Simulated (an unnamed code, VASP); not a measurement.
## AlC6: VASP beside the unnamed code

INCAR

```
SYSTEM = AlC6
  PREC = Accurate
  ENCUT = 600
  EDIFF = 1E-6
  ISMEAR = 0
  SIGMA = 0.1
  LREAL = .FALSE.
  LASPH = .TRUE.
  NELM = 100
  ALGO = Fast
  ISIF = 3
  LWAVE = .FALSE.
  LCHARG = .FALSE.
  GGA = PE
  IBRION = 2
  NSW = 90
  EDIFFG = -0.04
```

KPOINTS

```
regular mesh
0
G
  4 4 4
  0 0 0
```

POSCAR

```
AlC6
1.0
    4.5328788500      0.0000000000      0.0000000000
    0.0000000000      4.5328788500      0.0000000000
    0.0000000000      0.0000000000      4.5328788500
Al C
1 6
Direct
    0.0000000000      0.0000000000      0.0000000000
    0.2016845000      0.5000000000      0.5000000000
    0.5000000000      0.5000000000      0.7983155000
    0.5000000000      0.5000000000      0.2016845000
    0.5000000000      0.2016845000      0.5000000000
    0.5000000000      0.7983155000      0.5000000000
    0.7983155000      0.5000000000      0.5000000000
```

Input for the unnamed code:

```yaml
crystal:
  lattice:
    - [4.53287885, 0.0, 0.0]
    - [0.0, 4.53287885, 0.0]
    - [0.0, 0.0, 4.53287885]
  atoms:
    - { symbol: Al, position: [0.0, 0.0, 0.0] }
    - { symbol: C, position: [0.2016845, 0.5, 0.5] }
    - { symbol: C, position: [0.5, 0.5, 0.7983155] }
    - { symbol: C, position: [0.5, 0.5, 0.2016845] }
    - { symbol: C, position: [0.5, 0.2016845, 0.5] }
    - { symbol: C, position: [0.5, 0.7983155, 0.5] }
    - { symbol: C, position: [0.7983155, 0.5, 0.5] }
basis:
  ecutwfc: 420
kpoints:
  mp_grid: { grid: [4, 4, 4] }
hamiltonian:
  xc: pbe
scf:
  occupations: { method: gaussian, width: 0.1 }
  lower_state_search: "off"
output:
  forces: true
  stress: true
  eigenvalues: true
relax:
  adjacent_minimum: "off"
  f_tol: 0.04
  max_steps: 70
  cell: { stress_tol: 0.4 }
```

Change from the starting cell: species swapped into the CaB6 type (Pm-3m, No. 221).

Alike in both runs: task relaxation of cell and atoms; functional PBE; k mesh 4 × 4 × 4; occupations gaussian, width 0.1 eV; no spin polarisation.

|  | VASP | unnamed code |
| --- | --- | --- |
| version | VASP 6.6.1 | unnamed code |
| potentials or method | VASP PAW PBE potentials, release 64 (Al, C) | scalar-relativistic, plane waves, PAW |
| plane-wave cutoff (eV) | 600 | 420 |
| valence electrons in the cell | 27 | 27 |

```tsv
	VASP	unnamed code	unnamed code less VASP
gap on the k mesh at the Fermi level, each at its own relaxed structure (eV)	none	none	-
relaxed volume (Å³/atom)	8.45	8.46	+0.013
relaxed cell length with the largest relative difference (Å)	3.896	3.898	+0.0020
energy change over the relaxation (meV/atom)	-787	-781	+6.2
```

A gap of «none» marks a metal or a gap that the smearing closes.

Caveats: the volume moved by over 15 %; the bands computed are all filled at some k points, so no gap is given.

Run times:

|  | VASP | unnamed code |
| --- | --- | --- |
| wall time | not given | 12 s |
| run on | 1 core | 1 thread |
| processor | Intel Xeon Platinum 8559C (Emerald Rapids) | Intel Xeon Platinum 8259CL (Skylake/Cascade Lake) |
| launch command | `mpirun -np 1 vasp_std > vasp.out` | `dft run input.yaml --threads 1 --pin off --max-ram 2048MiB --backend cpu --events-out ev --progress --plain --runs-dir out` |

Each run was timed once on a shared host, so it is rough. The unnamed code's time covers its whole relaxation, of 8 steps. The unnamed code was a development build.

A second look at the settings:

There is a warning in the output of the VASP run above:

```
Your highest band is occupied at some k-points! Unless you are
performing a calculation for an insulator or semiconductor, without
unoccupied bands, you have included TOO FEW BANDS!! Please increase
the parameter NBANDS in file INCAR to ensure that the highest band
is unoccupied at all k-points. It is always recommended to include
a few unoccupied bands to accelerate the convergence of
molecular-dynamics runs (even for insulators or semiconductors),
since the presence of unoccupied bands improves wavefunction
prediction and helps to suppress 'band-crossings'.
```

With 17 bands the highest one wasn't always empty. A run without an empty band can't tell whether further states should be occupied, and if they should, its results are off.

So the calculation was run again with this line in the INCAR, and nothing else changed:

```
NBANDS = 24
```

The warning no longer appears.

|  | first run | second run |
| --- | --- | --- |
| relaxed volume per atom (Å³) | 8.45 | 8.45 |
| relaxed length of the first cell vector (Å) | 3.896 | 3.896 |

Here the values hardly move, which could only be known by checking.

Both runs used VASP 6.6.1, the later one in a build with local bug fixes.
